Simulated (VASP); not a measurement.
# Eu3Si (Pm-3m) in VASP: notebook

Aim: see how the results for Eu3Si move with the level of theory and the settings. Levels: PBEsol, PBE. Tasks: single point.

All numbers are computed with VASP 6.6.1; they aren't measurements. Logs are shortened: lines on timing, memory, paths and dates and some standing lists are left out, and cuts for length are marked.

**1. The cell of the first run**

The structure is cubic, space group Pm-3m (No. 221). Conventional cell: a = 4.838 Å, b = 4.838 Å, c = 4.838 Å, α = 90.00°, β = 90.00°, γ = 90.00°. Within 4.5 Å of Eu (site symmetry 4/mmm) lie 8 Eu at 3.42 Å and 4 Si at 3.42 Å. Within 4.5 Å of Si (site symmetry m-3m) lie 12 Eu at 3.42 Å.

**2. Single point, PBEsol, collinear spin, ferromagnetic start**

INCAR reads:

```
ALGO = Normal
EDIFF = 1E-6
ENCUT = 520
GGA = PS
ISIF = 2
ISMEAR = 0
ISPIN = 2
LASPH = T
LCHARG = T
LELF = T
LMAXMIX = 6
LORBIT = 11
LREAL = F
LVHAR = T
LWAVE = F
MAGMOM = 7.69 7.69 7.69 0
NBANDS = 40
NELM = 150
PREC = Accurate
SIGMA = 0.05
```

KPOINTS reads:

```
k-points
0
Gamma
  8 8 8
```

POSCAR reads:

```
Eu3Si
1.0
    4.8379082843      0.0000000000      0.0000000000
    0.0000000000      4.8379082843      0.0000000000
    0.0000000000      0.0000000000      4.8379082843
Eu Si
3 1
Direct
    0.0000000000      0.5000000000      0.5000000000
    0.5000000000      0.5000000000      0.0000000000
    0.5000000000      0.0000000000      0.5000000000
    0.0000000000      0.0000000000      0.0000000000
```

Potentials or basis: VASP PAW PBE potentials, release 64 (Eu, Si).

Run with:

```bash
cat potpaw_PBE.64/Eu/POTCAR potpaw_PBE.64/Si/POTCAR > POTCAR
mpirun -np 1 vasp_std > vasp.out
```

OUTCAR:

```text
EDIFF = 1E-6
   ENCUT = 520
   GGA = PS
   ISIF = 2
   ISMEAR = 0
   ISPIN = 2
   LASPH = T
   LORBIT = 11
   LREAL = F
   NELM = 150
   PREC = Accurate

 ion  position               nearest neighbor table
   1  0.000  0.500  0.500-   2 3.42   3 3.42   2 3.42   3 3.42   2 3.42   3 3.42   2 3.42   3 3.42

   2  0.500  0.500  0.000-   1 3.42   3 3.42   1 3.42   3 3.42   3 3.42   3 3.42   1 3.42   1 3.42

   3  0.500  0.000  0.500-   1 3.42   2 3.42   2 3.42   1 3.42   2 3.42   2 3.42   1 3.42   1 3.42

   4  0.000  0.000  0.000-

  LATTYP: Found a simple cubic cell.
 ALAT       =     4.8379082843

  Lattice vectors:

 A1 = (   4.8379082843,   0.0000000000,   0.0000000000)
 A2 = (   0.0000000000,   4.8379082843,   0.0000000000)
 A3 = (   0.0000000000,   0.0000000000,   4.8379082843)

Analysis of symmetry for initial positions (statically):
=====================================================================
 Subroutine PRICEL returns:
 Original cell was already a primitive cell.

 Routine SETGRP: Setting up the symmetry group for a
 simple cubic supercell.

 Subroutine GETGRP returns: Found 48 space group operations
 (whereof 48 operations were pure point group operations)
 out of a pool of 48 trial point group operations.

The static configuration has the point symmetry O_h .

Analysis of symmetry for dynamics (positions and initial velocities):
=====================================================================
 Subroutine PRICEL returns:
 Original cell was already a primitive cell.

 Routine SETGRP: Setting up the symmetry group for a
 simple cubic supercell.

 Subroutine GETGRP returns: Found 48 space group operations
 (whereof 48 operations were pure point group operations)
 out of a pool of 48 trial point group operations.

The dynamic configuration has the point symmetry O_h .

Analysis of structural, dynamic, and magnetic symmetry:
=====================================================================
 Subroutine PRICEL returns:
 Original cell was already a primitive cell.

 Routine SETGRP: Setting up the symmetry group for a
 simple cubic supercell.

 Subroutine GETGRP returns: Found 48 space group operations
 (whereof 48 operations were pure point group operations)
 out of a pool of 48 trial point group operations.

The overall configuration has the point symmetry O_h .

 Subroutine INISYM returns: Found 48 space group operations
 (whereof 48 operations are pure point group operations),
 and found     1 'primitive' translations

----------------------------------------------------------------------------------------

                                     Primitive cell

  volume of cell :     113.2330

  direct lattice vectors                    reciprocal lattice vectors
     4.837908284  0.000000000  0.000000000     0.206700901  0.000000000  0.000000000
     0.000000000  4.837908284  0.000000000     0.000000000  0.206700901  0.000000000
     0.000000000  0.000000000  4.837908284     0.000000000  0.000000000  0.206700901

  length of vectors
     4.837908284  4.837908284  4.837908284     0.206700901  0.206700901  0.206700901

  position of ions in fractional coordinates (direct lattice)
     0.000000000  0.500000000  0.500000000
     0.500000000  0.500000000  0.000000000
     0.500000000  0.000000000  0.500000000
     0.000000000  0.000000000  0.000000000

  ion indices of the primitive-cell ions
   primitive index   ion index
                 1           1
                 2           2
                 3           3
                 4           4

----------------------------------------------------------------------------------------

 KPOINTS: k-points

Automatic generation of k-mesh.
 Grid dimensions read from file:
 generate k-points for:    8    8    8

 Generating k-lattice:

  Cartesian coordinates                     Fractional coordinates (reciprocal lattice)
     0.025837613  0.000000000  0.000000000     0.125000000  0.000000000  0.000000000
     0.000000000  0.025837613  0.000000000     0.000000000  0.125000000  0.000000000
     0.000000000  0.000000000  0.025837613     0.000000000  0.000000000  0.125000000

  Length of vectors
     0.025837613  0.025837613  0.025837613

  Shift w.r.t. Gamma in fractional coordinates (k-lattice)
     0.000000000  0.000000000  0.000000000

 Subroutine IBZKPT returns following result:
 ===========================================

 Found     35 irreducible k-points:

 Following reciprocal coordinates:
            Coordinates               Weight
  0.000000  0.000000  0.000000      1.000000
  0.125000  0.000000  0.000000      6.000000
  0.250000  0.000000  0.000000      6.000000
  0.375000  0.000000  0.000000      6.000000
  0.500000  0.000000  0.000000      3.000000
  0.125000  0.125000  0.000000     12.000000
[... 16 lines left out ...]
  0.375000  0.375000  0.125000     24.000000
  0.500000  0.375000  0.125000     24.000000
 [... further k-points ...]
   k-points           NKPTS =     35   k-points in BZ     NKDIM =     35   number of bands    NBANDS=     40
   number of dos      NEDOS =    301   number of ions     NIONS =      4
   total plane-waves  NPLWV =  46656
   dimension x,y,z NGX =    36 NGY =   36 NGZ =   36
   dimension x,y,z NGXF=    72 NGYF=   72 NGZF=   72
   ions per type =               3   1
   NGX,Y,Z   is equivalent  to a cutoff of  12.37, 12.37, 12.37 a.u.
   NGXF,Y,Z  is equivalent  to a cutoff of  24.74, 24.74, 24.74 a.u.
 SYSTEM =  unknown system
   PREC   = accura    normal or accurate (medium, high low for compatibility)
   ISTART =      0    job   : 0-new  1-cont  2-samecut
   ICHARG =      2    charge: 1-file 2-atom 10-const
   ISPIN  =      2    spin polarized calculation?
   LNONCOLLINEAR =      F non collinear calculations
   LSORBIT =      F    spin-orbit coupling
   LASPH  =      T    aspherical Exc in radial PAW
   ENCUT  =  520.0 eV  38.22 Ry    6.18 a.u.   9.00  9.00  9.00*2*pi/ulx,y,z
   NELM   =    150;   NELMIN=  2; NELMDL= -5     # of ELM steps
   EDIFF  = 0.1E-05   stopping-criterion for ELM
   LREAL  =      F    real-space projection
[... 7 lines left out ...]
   TEBEG  =    0.0;   TEEND  =   0.0 temperature during run
   PSTRESS=    0.0 pullay stress
   NELECT =      55.0000    total number of electrons
   NUPDOWN=      -1.0000    fix difference up-down
   EMIN   =  10.00;   EMAX   =-10.00  energy-range for DOS
   EFERMI =   0.00;   METHOD = LEGACY
   ISMEAR =     0;   SIGMA  =   0.05  broadening in eV -4-tet -1-fermi 0-gaus
   EFERMI_NEDOS =   21; number of points for ismear=-14 and -15
   IALGO  =     38    algorithm
   IMIX   =      4    mixing-type and parameters
     AMIX     =   0.40;   BMIX     =  1.00
     AMIX_MAG =   1.60;   BMIX_MAG =  1.00
  volume/ion in A,a.u.               =      28.31       191.03
  Fermi-wavevector in a.u.,A,eV,Ry     =   1.286880  2.431851 22.532071  1.656060
  Thomas-Fermi vector in A             =   2.418928
   LORBIT       =     11    0 simple, 1 ext, 2 COOP (PROOUT), +10 PAW based schemes
   GGA     = PS    functional components
   LHFCALC =     F    Hartree Fock is set to
   AEXX    =    0.0000 exact exchange contribution
   IVDW    =     0    specifies the selected vdW correction
   LEPSILON=     F    determine dielectric tensor
   LRPA    =     F    only Hartree local field effects (RPA)
 spin polarized calculation
 Gauss-broadening in eV      SIGMA  =   0.05
  energy-cutoff  :      520.00
  volume of cell :      113.23
 maximum number of plane-waves:      3112
 NGX is ok and might be reduce to    36
   NGX = 17   NGY = 17   NGZ = 17

 number of electron      54.9999993 magnetization      21.6581299

 Free energy of the ion-electron system (eV)
  ---------------------------------------------------
  ext. energy  EPLUGINS =         0.00000000
  ---------------------------------------------------
  free energy    TOTEN  =       -42.08291045 eV

  energy without entropy =      -42.07923083  energy(sigma->0) =      -42.08107064

 E-fermi :   3.5485     XC(G=0): -10.2005

 val. band max:        3.5416024957   @ k =   0.5000   0.2500   0.1250
 cond. band min:       3.5651091217   @ k =   0.2500   0.2500   0.0000
 fundamental gap:      0.0235066260
 Fermi energy:         3.5484658670

 spin component 1

 k-point     1 :       0.0000    0.0000    0.0000
  band No.  band energies     occupation
      1     -37.9374      1.00000
      2     -37.7657      1.00000
      3     -37.7657      1.00000
      4     -17.1566      1.00000
      5     -17.1566      1.00000
      6     -17.1566      1.00000
[... 31 lines left out ...]
     38       3.2687      1.00000
     39       3.2687      1.00000
[... 964 lines left out ...]
     38       3.3177      1.00000
     39       3.9139      0.00000

 [... further k-points ...]

 spin component 2

 k-point     1 :       0.0000    0.0000    0.0000
  band No.  band energies     occupation
      1     -34.8609      1.00000
      2     -34.6546      1.00000
      3     -34.6546      1.00000
      4     -14.9125      1.00000
      5     -14.9125      1.00000
      6     -14.9125      1.00000
[... 31 lines left out ...]
     38       7.9747      0.00000
     39       8.0770      0.00000
[... 964 lines left out ...]
     38       7.9723      0.00000
     39       8.0080      0.00000

 [... further k-points ...]

 [bands above 39 left out]

------------------------ aborting loop because EDIFF is reached ----------------------------------------

  FORCE on cell =-STRESS in cart. coord.  units (eV):
  Direction    XX          YY          ZZ          XY          YZ          ZX
  --------------------------------------------------------------------------------------
  -------------------------------------------------------------------------------------
  Total       -1.9713380     -1.9713380     -1.9713380      0.0000000      0.0000000      0.0000000
  in kB      -27.8932290    -27.8932290    -27.8932290      0.0000000      0.0000000      0.0000000
  external PRESSURE =     -27.8932290 kB  Pullay stress =       0.0000000 kB

 VOLUME and BASIS-vectors are now :
 -----------------------------------------------------------------------------
  energy-cutoff  :      520.00
  volume of cell :      113.23
      direct lattice vectors                 reciprocal lattice vectors
     4.837908284  0.000000000  0.000000000     0.206700901  0.000000000  0.000000000
     0.000000000  4.837908284  0.000000000     0.000000000  0.206700901  0.000000000
     0.000000000  0.000000000  4.837908284     0.000000000  0.000000000  0.206700901

 POSITION                                       TOTAL-FORCE (eV/Angst)
 -----------------------------------------------------------------------------------
      0.00000      2.41895      2.41895         0.000000      0.000000      0.000000
      2.41895      2.41895      0.00000         0.000000      0.000000      0.000000
      2.41895      0.00000      2.41895         0.000000      0.000000      0.000000
      0.00000      0.00000      0.00000         0.000000      0.000000      0.000000
 -----------------------------------------------------------------------------------
    total drift:                                0.000000      0.000000      0.000000

  FREE ENERGIE OF THE ION-ELECTRON SYSTEM (eV)
  ---------------------------------------------------
  free  energy   TOTEN  =       -42.0829104473 eV

  energy  without entropy=      -42.0792308278  energy(sigma->0) =      -42.08107064

 total charge

# of ion       s       p       d       f       tot
--------------------------------------------------
    1        2.070   5.676   0.461   6.566  14.773
    2        2.070   5.676   0.461   6.566  14.773
    3        2.070   5.676   0.461   6.566  14.773
    4        0.763   0.797   0.000   0.000   1.560
--------------------------------------------------
tot          6.973  17.824   1.383  19.698  45.877

 magnetization (x)

# of ion       s       p       d       f       tot
--------------------------------------------------
    1        0.011  -0.082   0.209   6.548   6.687
    2        0.011  -0.082   0.209   6.548   6.687
    3        0.011  -0.082   0.209   6.548   6.687
    4       -0.020  -0.083   0.000   0.000  -0.103
--------------------------------------------------
tot          0.014  -0.329   0.628  19.645  19.958
```

Wall time 18 min (1 thread of Intel Xeon 8259CL, shared host); peak memory 0.42 GiB.

Results:

- Free energy: -42.0829 eV
- Pressure: -2.8 GPa
- Net moment: 21.66 μB per cell
- Site moments: Eu +6.69; Si -0.10 μB
- Valence electrons inside the program's atomic spheres: Eu 14.77; Si 1.56

Caveat: the highest band isn't always empty, so the run may have too few bands; the PAW data sets were made with another functional, which shifts forces and pressure a little; spin-orbit coupling is left out, which moves the levels of the heavy elements; semilocal functionals describe open f shells poorly, which spoils levels, moments and volumes. The state reached can hang on the start; a lower one may exist.

**3. Single point, PBE, collinear spin, ferromagnetic start (29.44 Å³/atom)**

This run uses another cell than the first one, of 29.44 Å³/atom.

INCAR reads:

```
ALGO = Normal
EDIFF = 1E-7
ENCUT = 520
GGA = PE
ISIF = 2
ISMEAR = 0
ISPIN = 2
LASPH = T
LCHARG = F
LMAXMIX = 6
LORBIT = 11
LREAL = F
LWAVE = F
MAGMOM = 7.7 7.7 7.7 0
NBANDS = 40
NELM = 150
PREC = Accurate
SIGMA = 0.05
```

KPOINTS is that of step 2.

POSCAR reads:

```
Eu3Si
1.0
    4.9015722731      0.0000000000      0.0000000000
    0.0000000000      4.9015722731      0.0000000000
    0.0000000000      0.0000000000      4.9015722731
Eu Si
3 1
Direct
    0.0000000000      0.5000000000      0.5000000000
    0.5000000000      0.5000000000      0.0000000000
    0.5000000000      0.0000000000      0.5000000000
    0.0000000000      0.0000000000      0.0000000000
```

Potentials or basis: VASP PAW PBE potentials, release 64 (Eu, Si).

Run with:

```bash
cat potpaw_PBE.64/Eu/POTCAR potpaw_PBE.64/Si/POTCAR > POTCAR
mpirun -np 1 vasp_std > vasp.out
```

Wall time 27 min (1 thread of AMD EPYC 7R13, shared host); peak memory 0.39 GiB.

It converged, with:

| Property | Result |
| --- | --- |
| Free energy | -40.7402 eV |
| Pressure | -1.4 GPa |
| Net moment | 21.66 μB per cell |
| Site moments | Eu +6.68; Si -0.11 μB |
| Valence electrons inside the program's atomic spheres | Eu 14.80; Si 1.56 |

Levels at points of the mesh, in eV from the Fermi level:
Spin up:
```tsv
k point	band 34	band 35	band 36	band 37	band 38	band 39	band 40
(0.00, 0.00, 0.00)	-0.36	-0.36	-0.32	-0.32	-0.30	-0.30	-0.30
(0.50, 0.00, 0.00)	-0.36	-0.36	-0.32	-0.24	-0.24	0.22	0.79
(0.50, 0.50, 0.00)	-0.33	-0.33	-0.31	-0.28	-0.27	0.61	0.62
(0.50, 0.50, 0.50)	-0.31	-0.31	-0.31	-0.29	-0.16	-0.16	-0.16
```
Spin down:
```csv
k point,band 15,band 16,band 17,band 18,band 19,band 20
"(0.00, 0.00, 0.00)",-0.09,-0.09,0.07,0.07,0.07,0.59
"(0.50, 0.00, 0.00)",-0.84,-0.84,-0.59,1.20,1.46,2.38
"(0.50, 0.50, 0.00)",-1.89,-1.33,0.60,1.42,1.42,1.99
"(0.50, 0.50, 0.50)",-0.66,-0.66,-0.33,-0.33,-0.33,2.75
```

Caveat: the highest band isn't always empty, so the run may have too few bands; spin-orbit coupling is left out, which moves the levels of the heavy elements; semilocal functionals describe open f shells poorly, which spoils levels, moments and volumes. The state reached can hang on the start; a lower one may exist.

A closer look at the VASP input:

There is a warning in the output of the VASP runs behind these results:

```
Your highest band is occupied at some k-points! Unless you are
performing a calculation for an insulator or semiconductor, without
unoccupied bands, you have included TOO FEW BANDS!! Please increase
the parameter NBANDS in file INCAR to ensure that the highest band
is unoccupied at all k-points. It is always recommended to include
a few unoccupied bands to accelerate the convergence of
molecular-dynamics runs (even for insulators or semiconductors),
since the presence of unoccupied bands improves wavefunction
prediction and helps to suppress 'band-crossings'.
```

With so few bands the highest one wasn't always empty. A run without an empty band can't tell whether further states should be occupied, and if they should, its results are off.

The runs in the next table were repeated with the change shown and all else as before. The warning no longer appears.

| run | change | quantity | first run | second run |
| --- | --- | --- | --- | --- |
| Eu3Si, PBEsol, 8×8×8 mesh | NBANDS 40 → 56 | pressure (GPa) | -2.79 | -2.81 |
| Eu3Si, PBE, 8×8×8 mesh | NBANDS 40 → 56 | pressure (GPa) | -1.43 | -1.43 |

The values in the table hardly move, which could only be known by checking.

All runs used VASP 6.6.1, the later ones in a build with local bug fixes. The second runs took 7.6 min to 7.8 min each on one core of an Intel Xeon, on a shared host.
